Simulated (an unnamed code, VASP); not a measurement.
## ZrSe2 in two plane-wave programs

Wanted: the spread between two codes on one cell, functional and k mesh. The cell is taken from a series of runs on this material, whose earlier steps may have relaxed, scaled, displaced or heated it; both programs get it as it stands.

Method: plane waves, with VASP 6.6.1 beside it; LDA, in the unnamed code.

**1. Starting point**

The cell holds 3 atoms: 1 Zr and 2 Se. Cell: a = 3.613 Å, b = 3.667 Å, c = 30.460 Å, α = 90.0°, β = 90.0°, γ = 119.5°. Vacuum lies along c.

**2. VASP: zone-centre phonons, LDA**

Second derivatives magnify differences that forces hide, and they need a tight electronic threshold.

Lines of VASP's logs that name or quote its potential files are left out.

INCAR

```
SYSTEM = ZrSe2
PREC = Accurate
ENCUT = 500
EDIFF = 1E-08
NELM = 120
ISMEAR = 0
SIGMA = 0.01
LREAL = .FALSE.
ALGO = Normal
GGA = CA
NBANDS = 18
LASPH = .TRUE.
LORBIT = 11
LWAVE = .FALSE.
LCHARG = .FALSE.
ISIF = 2
LDIPOL = .TRUE.
IDIPOL = 3
DIPOL = 0.5 0.5 0.328
LVHAR = .TRUE.
IBRION = 8
GGA_COMPAT = .FALSE.
EFERMI = MIDGAP
NELMDL = -8
KPAR = 2
```

POSCAR

```
ZrSe2
1.0
    3.6130792839      0.0000000000      0.0000000000
   -1.8065396420      3.1915988146      0.0000000000
    0.0000000000      0.0000000000     30.4600000000
Zr Se
1 2
Direct
    0.3346719519      0.6693439038      0.3282994091
    0.6659973573      0.3319947147      0.3828760204
    0.6659973573      0.3319947147      0.2737227978
```

KPOINTS

```
Automatic mesh
0
Gamma
9 9 1
0 0 0
```

Potentials, in the order of the species: Zr_sv and Se (LDA family, release 64).

Run with:

```bash
> mpirun -np 2 vasp_std
```

Numbers of over 12 decimals in the logs are rounded to 6 here.

The program printed:

```text
[banner, memory and clock lines left out]
running    2 mpi-ranks, on    1 nodes
 distrk:  each k-point on    1 cores,    2 groups
 distr:  one band on    1 cores,    1 groups

 POSCAR found type information on POSCAR ZrSe
 POSCAR found :  2 types and       3 ions
 LDA part: xc-table for (Slater(with rela. corr.)+CA(PZ))
 , standard interpolation
 POSCAR, INCAR and KPOINTS ok, starting setup
 FFT: planning ... GRIDC
 FFT: planning ... GRID_SOFT
 FFT: planning ... GRID
 WAVECAR not read
 entering main loop
       N       E                     dE             d eps       ncg     rms          rms(c)
DAV:   1     0.150727021398E+03    0.15073E+03   -0.98782E+03  1196   0.934E+02
DAV:   2    -0.395611727024E+01   -0.15468E+03   -0.15168E+03  1238   0.208E+02
DAV:   3    -0.222633616842E+02   -0.18307E+02   -0.18261E+02  1710   0.628E+01
DAV:   4    -0.226157916551E+02   -0.35243E+00   -0.35152E+00  1280   0.938E+00
DAV:   5    -0.226367449640E+02   -0.20953E-01   -0.20917E-01  1476   0.157E+00
DAV:   6    -0.226369831071E+02   -0.23814E-03   -0.23805E-03  1252   0.200E-01
DAV:   7    -0.226369915067E+02   -0.83995E-05   -0.83981E-05  1356   0.256E-02
DAV:   8    -0.226369916095E+02   -0.10287E-06   -0.10275E-06  1318   0.398E-03    0.139E+01
DAV:   9    -0.211647683718E+02    0.14722E+01   -0.57488E+00  1050   0.128E+01    0.583E+00
DAV:  10    -0.210628989119E+02    0.10187E+00   -0.71930E-01  1034   0.454E+00    0.238E+00
DAV:  11    -0.210445928879E+02    0.18306E-01   -0.12937E-01  1252   0.189E+00    0.450E-01
DAV:  12    -0.210427459609E+02    0.18469E-02   -0.90321E-03  1202   0.680E-01    0.183E-01
DAV:  13    -0.210425438863E+02    0.20207E-03   -0.16471E-03  1154   0.273E-01    0.594E-02
DAV:  14    -0.210426030462E+02   -0.59160E-04   -0.12705E-04  1094   0.688E-02    0.370E-02
[...]
DAV:  22    -0.210434317284E+02   -0.39774E-05   -0.76581E-08  1084   0.117E-03    0.591E-04
DAV:  23    -0.210434357866E+02   -0.40582E-05   -0.11408E-07   912   0.795E-04    0.291E-04
DAV:  24    -0.210434382220E+02   -0.24353E-05   -0.82460E-08  1068   0.586E-04    0.372E-04
DAV:  25    -0.210434388221E+02   -0.60009E-06   -0.32956E-09  1000   0.213E-04    0.748E-05
DAV:  26    -0.210434392033E+02   -0.38129E-06   -0.30020E-09   966   0.222E-04    0.152E-04
DAV:  27    -0.210434392636E+02   -0.60235E-07    0.71944E-10   752   0.118E-04    0.481E-05
DAV:  28    -0.210434392933E+02   -0.29689E-07    0.10152E-09   732   0.437E-05    0.627E-06
DAV:  29    -0.210434393001E+02   -0.68553E-08    0.10914E-09   580   0.238E-05
   1 F= -.21043439E+02 E0= -.21043439E+02  d E =0.000000E+00
 Linear response reoptimize wavefunctions to high precision
DAV:   1    -0.210434393018E+02   -0.16328E-08    0.10965E-09   724   0.130E-05
DAV:   2    -0.210434393018E+02   -0.36380E-10    0.11115E-09   556   0.479E-06
DAV:   3    -0.210434393018E+02    0.27285E-10    0.11051E-09   540   0.243E-06
 Linear response DOF=           6
 Linear response progress:
  Degree of freedom:   1/  6
       N       E                     dE             d eps       ncg     rms          rms(c)
RMM:   1    -0.691021119716E+00   -0.69102E+00    0.28943E+00  1666   0.137E+01
RMM:   2    -0.640642806709E+00    0.50378E-01   -0.18286E-01  2337   0.258E+00    0.208E-01
RMM:   3    -0.642613992736E+00   -0.19712E-02   -0.35623E-02  2631   0.743E-01    0.865E-02
RMM:   4    -0.644799247364E+00   -0.21853E-02   -0.65416E-03  3388   0.257E-01    0.507E-02
RMM:   5    -0.645132563687E+00   -0.33332E-03   -0.73093E-04  3303   0.897E-02    0.157E-02
RMM:   6    -0.645084038453E+00    0.48525E-04   -0.86633E-05  3407   0.377E-02    0.187E-03
RMM:   7    -0.645059619261E+00    0.24419E-04   -0.24447E-05  3432   0.180E-02    0.158E-03
RMM:   8    -0.645055828062E+00    0.37912E-05   -0.97640E-06  3561   0.100E-02    0.494E-04
RMM:   9    -0.645062183993E+00   -0.63559E-05   -0.53286E-06  3534   0.605E-03    0.213E-04
RMM:  10    -0.645062392536E+00   -0.20854E-06   -0.36736E-06  3731   0.397E-03    0.176E-04
RMM:  11    -0.645062603987E+00   -0.21145E-06   -0.14021E-06  3720   0.286E-03    0.967E-05
RMM:  12    -0.645063410984E+00   -0.80700E-06   -0.11166E-06  3705   0.216E-03    0.873E-05
RMM:  13    -0.645065804602E+00   -0.23936E-05   -0.87708E-07  3423   0.178E-03    0.347E-05
[...]
RMM:  22    -0.647499464477E+00   -0.38013E-06   -0.12440E-06  2135   0.435E-04    0.731E-05
RMM:  23    -0.647500109875E+00   -0.64540E-06   -0.10836E-06  2218   0.397E-04    0.595E-05
RMM:  24    -0.647501172305E+00   -0.10624E-05   -0.92140E-07  2370   0.375E-04    0.305E-05
RMM:  25    -0.647501703950E+00   -0.53164E-06   -0.81671E-07  2206   0.314E-04    0.167E-05
RMM:  26    -0.647502028048E+00   -0.32410E-06   -0.72855E-07  2166   0.272E-04    0.139E-05
RMM:  27    -0.647502143568E+00   -0.11552E-06   -0.62993E-07  2184   0.235E-04    0.128E-05
RMM:  28    -0.647502088611E+00    0.54957E-07   -0.53749E-07  1964   0.206E-04    0.880E-06
RMM:  29    -0.647502084557E+00    0.40540E-08   -0.47285E-07  1781   0.182E-04    0.724E-06
RMM:  30    -0.647502062273E+00    0.22284E-07   -0.42775E-07  1732   0.162E-04    0.948E-06
RMM:  31    -0.647501976870E+00    0.85403E-07   -0.36457E-07  2124   0.148E-04    0.116E-05
RMM:  32    -0.647501966476E+00    0.10394E-07   -0.34236E-07  1734   0.130E-04    0.144E-05
[...]
RMM:  14    -0.783380306813E+00    0.15230E-05   -0.46263E-08  1947   0.142E-03    0.961E-05
[...]
RMM:  20    -0.783364898083E+00    0.39282E-06   -0.30703E-06  1940   0.445E-04    0.788E-06
RMM:  21    -0.783364919078E+00   -0.20995E-07   -0.29528E-06  1975   0.381E-04    0.171E-05
RMM:  22    -0.783365045428E+00   -0.12635E-06   -0.27240E-06  1860   0.340E-04    0.269E-05
RMM:  23    -0.783365023338E+00    0.22090E-07   -0.25668E-06  1763   0.305E-04    0.286E-05
RMM:  24    -0.783365024805E+00   -0.14669E-08   -0.22436E-06  1858   0.267E-04    0.348E-05
RMM:  25    -0.783365031983E+00   -0.71778E-08   -0.21519E-06  1491   0.238E-04    0.409E-05
RMM:  26    -0.783365038769E+00   -0.67859E-08   -0.18987E-06  1844   0.219E-04    0.398E-05
RMM:  27    -0.783365014589E+00    0.24179E-07   -0.17047E-06  1967   0.197E-04    0.383E-05
 first order change of Fermi-energy   0.35693E+00
 force on displaced ion       1 direction 3 :  -0.000   0.005 -38.985
 Linear response progress:
  Degree of freedom:   4/  6
       N       E                     dE             d eps       ncg     rms          rms(c)
RMM:   1    -0.843489108226E-01   -0.84349E-01   -0.20003E-02  3747   0.130E+00
RMM:   2    -0.781901634374E-01    0.61587E-02   -0.71308E-03  2841   0.389E-01    0.930E-02
RMM:   3    -0.784948284421E-01   -0.30467E-03   -0.76823E-04  3124   0.127E-01    0.517E-02
RMM:   4    -0.788852742650E-01   -0.39045E-03   -0.27548E-04  3049   0.755E-02    0.972E-03
RMM:   5    -0.788866855517E-01   -0.14113E-05   -0.77914E-05  3451   0.309E-02    0.528E-03
RMM:   6    -0.788892949724E-01   -0.26094E-05   -0.15594E-05  3549   0.129E-02    0.265E-03
RMM:   7    -0.788953949138E-01   -0.60999E-05   -0.24553E-06  3583   0.585E-03    0.164E-03
RMM:   8    -0.788974409665E-01   -0.20461E-05   -0.19183E-06  3613   0.288E-03    0.358E-04
RMM:   9    -0.788979444297E-01   -0.50346E-06    0.68377E-06  3666   0.137E-03    0.274E-04
RMM:  10    -0.788980464893E-01   -0.10206E-06   -0.15853E-06  3742   0.690E-04    0.937E-05
RMM:  11    -0.788981029339E-01   -0.56445E-07    0.25820E-06  3793   0.353E-04    0.586E-05
RMM:  12    -0.788980589593E-01    0.43975E-07   -0.45262E-07  3809   0.182E-04    0.189E-05
RMM:  13    -0.788980572048E-01    0.17545E-08    0.68051E-07  3797   0.966E-05    0.317E-06
RMM:  14    -0.788980563966E-01    0.80822E-09   -0.15730E-07  3839   0.508E-05    0.376E-06
RMM:  15    -0.788980639578E-01   -0.75612E-08    0.20258E-07  3727   0.273E-05    0.279E-06
RMM:  16    -0.788980656726E-01   -0.17149E-08   -0.36650E-08  3699   0.147E-05    0.392E-06
 first order change of Fermi-energy  -0.24808E-03
 force on displaced ion       2 direction 1 :  -2.327   0.034  -0.004
 Linear response progress:
  Degree of freedom:   5/  6
       N       E                     dE             d eps       ncg     rms          rms(c)
RMM:   1    -0.850935525325E-01   -0.85094E-01   -0.20614E-02  2294   0.130E+00
RMM:   2    -0.786816190012E-01    0.64119E-02   -0.70777E-03  1733   0.391E-01    0.937E-02
RMM:   3    -0.789767174195E-01   -0.29510E-03   -0.91577E-04  1912   0.135E-01    0.519E-02
RMM:   4    -0.793601149738E-01   -0.38340E-03   -0.27590E-04  1853   0.759E-02    0.101E-02
RMM:   5    -0.793691990324E-01   -0.90841E-05   -0.80363E-05  2119   0.310E-02    0.577E-03
RMM:   6    -0.793693468150E-01   -0.14778E-06   -0.16002E-05  2148   0.132E-02    0.249E-03
RMM:   7    -0.793732798378E-01   -0.39330E-05   -0.31452E-06  2180   0.589E-03    0.158E-03
RMM:   8    -0.793762318070E-01   -0.29520E-05   -0.16293E-06  2155   0.297E-03    0.592E-04
RMM:   9    -0.793768918415E-01   -0.66003E-06    0.30727E-06  2254   0.148E-03    0.193E-04
RMM:  10    -0.793767426216E-01    0.14922E-06    0.12163E-06  2230   0.720E-04    0.772E-05
RMM:  11    -0.793768460409E-01   -0.10342E-06    0.15138E-06  2298   0.364E-04    0.254E-05
RMM:  12    -0.793768789991E-01   -0.32958E-07    0.27396E-07  2305   0.187E-04    0.253E-05
RMM:  13    -0.793768281227E-01    0.50876E-07    0.48835E-07  2318   0.960E-05    0.621E-06
RMM:  14    -0.793768273888E-01    0.73389E-09   -0.29579E-08  2281   0.513E-05    0.658E-06
 first order change of Fermi-energy   0.54881E+00
 force on displaced ion       2 direction 2 :   0.000  -2.590   0.096
 Linear response progress:
  Degree of freedom:   6/  6
       N       E                     dE             d eps       ncg     rms          rms(c)
RMM:   1    -0.149891556505E+00   -0.14989E+00   -0.12809E-01  2325   0.166E+00
RMM:   2    -0.115853612569E+00    0.34038E-01   -0.18106E-02  1744   0.610E-01    0.234E-01
RMM:   3    -0.113394850257E+00    0.24588E-02   -0.93852E-03  1644   0.308E-01    0.175E-01
RMM:   4    -0.112339898030E+00    0.10550E-02   -0.87974E-04  1679   0.125E-01    0.873E-02
RMM:   5    -0.112503130591E+00   -0.16323E-03   -0.24984E-04  1845   0.642E-02    0.158E-02
RMM:   6    -0.112585874271E+00   -0.82744E-04   -0.59910E-05  2029   0.273E-02    0.741E-03
RMM:   7    -0.112639576491E+00   -0.53702E-04   -0.14097E-05  2068   0.138E-02    0.411E-03
RMM:   8    -0.112694277224E+00   -0.54701E-04   -0.47523E-06  1948   0.845E-03    0.160E-03
RMM:   9    -0.112720778153E+00   -0.26501E-04   -0.36143E-06  2110   0.414E-03    0.985E-04
RMM:  10    -0.112765854849E+00   -0.45077E-04   -0.16405E-08  1967   0.361E-03    0.546E-04
RMM:  11    -0.112781960160E+00   -0.16105E-04   -0.23191E-06  2075   0.208E-03    0.274E-04
RMM:  12    -0.112787090118E+00   -0.51300E-05   -0.23653E-07  2045   0.134E-03    0.254E-04
RMM:  13    -0.112788274488E+00   -0.11844E-05   -0.60302E-07  2023   0.828E-04    0.134E-04
RMM:  14    -0.112787829261E+00    0.44523E-06   -0.22505E-08  2089   0.540E-04    0.673E-05
RMM:  15    -0.112787120270E+00    0.70899E-06   -0.87013E-07  2132   0.299E-04    0.396E-05
RMM:  16    -0.112785904646E+00    0.12156E-05   -0.13967E-07  2145   0.166E-04    0.174E-05
RMM:  17    -0.112785298550E+00    0.60610E-06   -0.64061E-08  2036   0.122E-04    0.197E-05
RMM:  18    -0.112784869443E+00    0.42911E-06   -0.13153E-07  2117   0.656E-05    0.548E-06
RMM:  19    -0.112784748061E+00    0.12138E-06   -0.20316E-08  2041   0.360E-05    0.314E-06
RMM:  20    -0.112784720054E+00    0.28007E-07   -0.27833E-08  2058   0.206E-05    0.173E-06
RMM:  21    -0.112784721198E+00   -0.11434E-08   -0.11018E-09  2074   0.956E-06    0.155E-06
 first order change of Fermi-energy   0.18712E-02
 force on displaced ion       2 direction 3 :  -0.000   0.156  -3.912
 Linear response finished
```

Parts of OUTCAR (step 2):

```text
ion  position               nearest neighbor table
   1  0.335  0.669  0.328-   2 2.68   3 2.68   2 2.68   3 2.68   2 2.69   3 2.69
   2  0.666  0.332  0.383-   1 2.68   1 2.68   1 2.69
   3  0.666  0.332  0.274-   1 2.68   1 2.68   1 2.69

  LATTYP: Found a base centered orthorhombic cell.
 ALAT       =     3.6130792839
 B/A-ratio  =     1.7666918237
 C/A-ratio  =     8.4304820367

 Subroutine GETGRP returns: Found  4 space group operations
 (whereof  2 operations were pure point group operations)

The static configuration has the point symmetry C_1h.
 The point group associated with its full space group is C_2v.

 Found     25 irreducible k-points:

   k-points           NKPTS =     25   k-points in BZ     NKDIM =     25   number of bands    NBANDS=     18

   dimension x,y,z NGX =    28 NGY =   28 NGZ =  224
   dimension x,y,z NGXF=    56 NGYF=   56 NGZF=  448

   ENCUT  =  500.0 eV  36.75 Ry    6.06 a.u.   6.59  6.69 55.54*2*pi/ulx,y,z

   NELECT =      24.0000    total number of electrons

 k-points in reciprocal lattice and weights: Automatic mesh
   0.00000000  0.00000000  0.00000000       0.012
   0.11111111 -0.00000000  0.00000000       0.049
   0.22222222 -0.00000000  0.00000000       0.049
   0.33333333 -0.00000000  0.00000000       0.049
   0.44444444 -0.00000000  0.00000000       0.049
   0.00000000  0.11111111  0.00000000       0.025
   0.11111111  0.11111111  0.00000000       0.049
   0.22222222  0.11111111  0.00000000       0.049
   0.33333333  0.11111111  0.00000000       0.049
[...]
0.00000000  0.44444444  0.00000000       0.025
   0.11111111  0.44444444  0.00000000       0.025

 dipolmoment           0.000000      0.000000      0.000000 electrons x Angstroem

 average (electrostatic) potential at core
       1 -87.4948       2 -67.3627       3 -67.3627

  Total       -0.3036413     -0.9968947      0.1279976      0.0000000      0.0000000      0.0000000
  in kB       -1.3850190     -4.5472012      0.5838441      0.0000000      0.0000000      0.0000000
  external PRESSURE =      -1.7827920 kB  Pullay stress =       0.0000000 kB

  energy-cutoff  :      500.00
  volume of cell :      351.25
      direct lattice vectors                 reciprocal lattice vectors
     3.613079284  0.000000000  0.000000000     0.276772227  0.156661294  0.000000000
    -1.806539642  3.191598815  0.000000000     0.000000000  0.313322588  0.000000000
     0.000000000  0.000000000 30.460000000     0.000000000  0.000000000  0.032829941

 POSITION                                       TOTAL-FORCE (eV/Angst)
 -----------------------------------------------------------------------------------
     -0.00000      2.13628     10.00000        -0.000000      0.001942      0.000000
      1.80654      1.05959     11.66240         0.000000     -0.000971      0.041310
      1.80654      1.05959      8.33760         0.000000     -0.000971     -0.041310
 -----------------------------------------------------------------------------------
    total drift:                                0.000000      0.000017      0.000013

 Eigenvectors and eigenvalues of the dynamical matrix
 ----------------------------------------------------

   1 f  =   10.511803 THz    66.047608 2PiTHz  350.636016 cm-1    43.473306 meV
             X         Y         Z           dx          dy          dz
     -0.000000  2.136277 10.000000     0.000000    0.000000   -0.977232
      1.806540  1.059594 11.662404     0.000000   -0.003547    0.149986
      1.806540  1.059594  8.337596    -0.000000    0.003547    0.149986

   2 f  =    6.497921 THz    40.827644 2PiTHz  216.747324 cm-1    26.873231 meV
             X         Y         Z           dx          dy          dz
     -0.000000  2.136277 10.000000    -0.000000    0.065158    0.000000
      1.806540  1.059594 11.662404     0.000000   -0.034715    0.704750
      1.806540  1.059594  8.337596     0.000000   -0.034715   -0.704750

   3 f  =    5.878370 THz    36.934890 2PiTHz  196.081329 cm-1    24.310975 meV
             X         Y         Z           dx          dy          dz
     -0.000000  2.136277 10.000000    -0.000000    0.793552   -0.000000
      1.806540  1.059594 11.662404     0.000000   -0.426391   -0.057687
      1.806540  1.059594  8.337596     0.000000   -0.426391    0.057687

   4 f  =    5.697306 THz    35.797226 2PiTHz  190.041657 cm-1    23.562152 meV
             X         Y         Z           dx          dy          dz
     -0.000000  2.136277 10.000000    -0.796684   -0.000000   -0.000000
      1.806540  1.059594 11.662404     0.427372    0.000000    0.000000
      1.806540  1.059594  8.337596     0.427372    0.000000   -0.000000

   5 f  =    1.835148 THz    11.530573 2PiTHz   61.213940 cm-1     7.589558 meV
             X         Y         Z           dx          dy          dz
     -0.000000  2.136277 10.000000     0.000000    0.000000    0.007291
      1.806540  1.059594 11.662404     0.000000   -0.707053    0.007032
      1.806540  1.059594  8.337596    -0.000000    0.707053    0.007032

   6 f  =    1.596185 THz    10.029127 2PiTHz   53.243007 cm-1     6.601289 meV
             X         Y         Z           dx          dy          dz
     -0.000000  2.136277 10.000000     0.000000    0.000000   -0.000000
      1.806540  1.059594 11.662404     0.707107    0.000000   -0.000000
      1.806540  1.059594  8.337596    -0.707107   -0.000000   -0.000000

   7 f/i=    0.002289 THz     0.014381 2PiTHz    0.076345 cm-1     0.009466 meV
             X         Y         Z           dx          dy          dz
     -0.000000  2.136277 10.000000    -0.000000    0.605003   -0.000000
      1.806540  1.059594 11.662404    -0.000000    0.563015   -0.000235
      1.806540  1.059594  8.337596    -0.000000    0.563015    0.000235

   8 f/i=    0.005061 THz     0.031800 2PiTHz    0.168819 cm-1     0.020931 meV
             X         Y         Z           dx          dy          dz
     -0.000000  2.136277 10.000000     0.604396    0.000000    0.000000
      1.806540  1.059594 11.662404     0.563341    0.000000   -0.000000
      1.806540  1.059594  8.337596     0.563341    0.000000    0.000000

   9 f/i=    4.899929 THz    30.787160 2PiTHz  163.444029 cm-1    20.264468 meV
             X         Y         Z           dx          dy          dz
     -0.000000  2.136277 10.000000    -0.000000   -0.000000   -0.212046
      1.806540  1.059594 11.662404     0.000000   -0.007966   -0.690981
      1.806540  1.059594  8.337596    -0.000000    0.007966   -0.690981

 ELASTIC MODULI CONTR FROM IONIC RELAXATION (kBar)
 Direction    XX          YY          ZZ          XY          YZ          ZX
 --------------------------------------------------------------------------------
 XX         -52.1055    -16.8673   -105.8460      0.0000     -0.0000     -0.0000
 YY         -16.8673    -47.2533   -107.8988      0.0000      0.0000      0.0000
 ZZ        -105.8460   -107.8988   -344.7504      0.0000      0.0000     -0.0000
 XY           0.0000      0.0000      0.0000    -22.9775      0.0000      0.0000
 YZ          -0.0000      0.0000      0.0000      0.0000    -32.3031      0.0000
 ZX          -0.0000      0.0000     -0.0000      0.0000      0.0000    -13.0047
 --------------------------------------------------------------------------------

 vacuum level on the upper side and lower side of the slab         2.217         2.217
```

The gap is read on the k-mesh alone, so it is an upper bound where the band edges lie off the mesh. Energies printed during the response cycles are not total energies of the cell.

**Going back: the dipole correction in a response run**

The input of VASP's phonon run in step 2 combines linear response (IBRION = 8) with the dipole correction (LDIPOL). VASP doesn't warn of that, but in this version the combination can spoil the modes that move atoms along the normal. The modes show it: a free slab can be moved in any direction at no cost, so three of them must be zero, yet only two lie within 10 cm⁻¹ of zero.

The rerun leaves the dipole correction out. Changes to INCAR:

```diff
-LDIPOL = .TRUE.
-IDIPOL = 3
-DIPOL = 0.5 0.5 0.328
-LVHAR = .TRUE.
-KPAR = 2
+KPAR = 4
```

KPAR shares the k points among the ranks. The runs side by side:

| run | LDIPOL |
| --- | --- |
| first run | on |
| rerun | off |
| finite displacements | on |

The modes in cm⁻¹, with imaginary ones negative and each column sorted, so that a row need not be the same vibration throughout:

| no. | first run | rerun | finite displacements |
| --- | --- | --- | --- |
| 1 | -163.4 | -0.1 | -0.1 |
| 2 | -0.2 | -0.1 | 0.0 |
| 3 | -0.1 | 0.0 | 0.0 |
| 4 | 53.2 | 53.2 | 53.4 |
| 5 | 61.2 | 61.1 | 61.3 |
| 6 | 190.0 | 189.9 | 189.9 |
| 7 | 196.1 | 196.0 | 196.1 |
| 8 | 216.7 | 216.6 | 216.7 |
| 9 | 350.6 | 253.0 | 253.7 |

Finite displacements (IBRION = 6) are an independent check, and do work with the dipole correction. Row by row, the rerun and that check differ by at most 0.8 cm⁻¹. Differences are taken before rounding. The first run was on 2 MPI ranks of Intel Xeon Platinum 8559C (Emerald Rapids), shared host. The new runs used another build of VASP 6.6.1, on 4 MPI ranks of AMD EPYC (Zen 3) in a virtual machine, shared host.

Row by row, the first run and the rerun differ most at no. 1 (-163.4 against -0.1 cm⁻¹) and no. 9 (350.6 against 253.0 cm⁻¹). The new values replace the first ones. The other numbers above are still those of the first settings.

(Continued in part 2 of 2.)

[Lines on the potential files, build, host, timing and source positions are cut from VASP's logs without a mark.]

[Logs are printed without paths, hosts, clocks, repeated set-up lines and the standing remarks that a program may print on its own settings, such as how far it seeks lower states.]

[Hosts, paths, dates, database ids (printed as entryN), source tags and the programs' standing remarks are cut or masked in the printed files.]

[VASP runs that did not converge can be left out without a line of their own.]
